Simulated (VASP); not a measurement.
Runs of VASP 6.6.1 on ZrTeSe. The structure is that of space group P3m1 (No. 156), or close to it. The cells are those of the table. 

```csv
task,level,potentials or basis,cell,k mesh,cutoff (eV),gap on the mesh (eV),largest force (eV/Å)
single point,LDA,"VASP PAW LDA potentials, release 64 (Zr_sv, Se, Te)","a = 3.922, b = 3.922, c = 31.086 Å, angles 90.0, 90.0, 120.0°, 3 atoms",12 × 12 × 1,520,none,(a)
single point,PBE,"VASP PAW PBE potentials, release 64 (Zr_sv, Se, Te)","a = 3.870, b = 3.870, c = 31.086 Å, angles 90.0, 90.0, 120.0°, 3 atoms",6 × 6 × 1,520,none,0.02
single point,r2SCAN,"VASP PAW PBE potentials, release 64 (Zr_sv, Se, Te)","a = 3.922, b = 3.922, c = 31.086 Å, angles 90.0, 90.0, 120.0°, 3 atoms",12 × 12 × 1,520,(b),0.02
single point,LDA,"VASP PAW LDA potentials, release 64 (Zr_sv, Se, Te)","a = 3.763, b = 3.763, c = 31.086 Å, angles 90.0, 90.0, 120.0°, 3 atoms",12 × 12 × 1,520,none,0.04
single point,PBE,"VASP PAW PBE potentials, release 64 (Zr_sv, Se, Te)","a = 3.922, b = 3.922, c = 31.086 Å, angles 90.0, 90.0, 120.0°, 3 atoms",12 × 12 × 1,520,none,0.22
relaxation of cell and atoms,PBE,"VASP PAW PBE potentials, release 64 (Zr_sv, Se, Te)","relaxed from a = 4.483, b = 4.483, c = 18.000 Å, angles 90.0, 90.0, 120.0°, 3 atoms",6 × 6 × 1,600,none,-
single point,PBEsol,"VASP PAW PBE potentials, release 64 (Zr_sv, Se, Te)","a = 3.815, b = 3.815, c = 31.086 Å, angles 90.0, 90.0, 120.0°, 3 atoms",12 × 12 × 1,520,none,0.03
```

Alike in all rows: no spin polarisation; smearing fermi-dirac 0.02 eV.

Question: Estimate the missing entries.

Answer: (a) 0.41; (b) 0.21.

Caveats: spin-orbit coupling is left out, which moves the levels of the heavy elements; the PAW data sets were made with another functional, which shifts forces and pressure a little (some runs).

A k mesh can miss the band edges, and the runs leave out spin-orbit coupling on Se, Te, Zr.

A gap of «none» marks levels without a gap at the run's occupations.

Wall times with 3 atoms in the input: PBE single point (2 runs), 73 s to 2.7 min each; PBEsol single point, 2.3 min; LDA single point (2 runs), 2.2 to 2.7 min each; PBE cell relaxation, 9.9 min; r2SCAN single point, 11 min. They ran on one MPI rank of Intel Xeon 6975P-C (Granite Rapids). Launch command: `mpirun -np 1 vasp_std > vasp.out`. This isn't a like-for-like benchmark. The hosts were shared with other jobs.

Checking the settings:

A setting needs another look in one of the VASP runs behind these results (ZrTeSe, PBE, 6×6×1 mesh). ISIF = 3 relaxes the whole cell, including the vector across the vacuum. That length has no physical value to relax to, so the relaxed volume means nothing, and if the vacuum shrinks the periodic images begin to interact. Only the in-plane vectors should relax.

The run was repeated with this line in the INCAR, all else as before:

```
LATTICE_CONSTRAINTS = .TRUE. .TRUE. .FALSE.
```

|  | first run | second run |
| --- | --- | --- |
| length of the vector across the vacuum (Å) | 17.072 | 18.000 |
| relaxed length of the first cell vector (Å) | 3.870 | 3.870 |
| relaxed length of the second cell vector (Å) | 3.870 | 3.870 |

The first run's third vector and volume are artefacts of the relaxation. The in-plane vectors agree to 0.002 Å, so those stand.

Both runs used VASP 6.6.1, the later one in a build with local bug fixes that don't change this comparison. The second took 7.0 min on one core of an Intel Xeon 6975P-C, on a shared host.
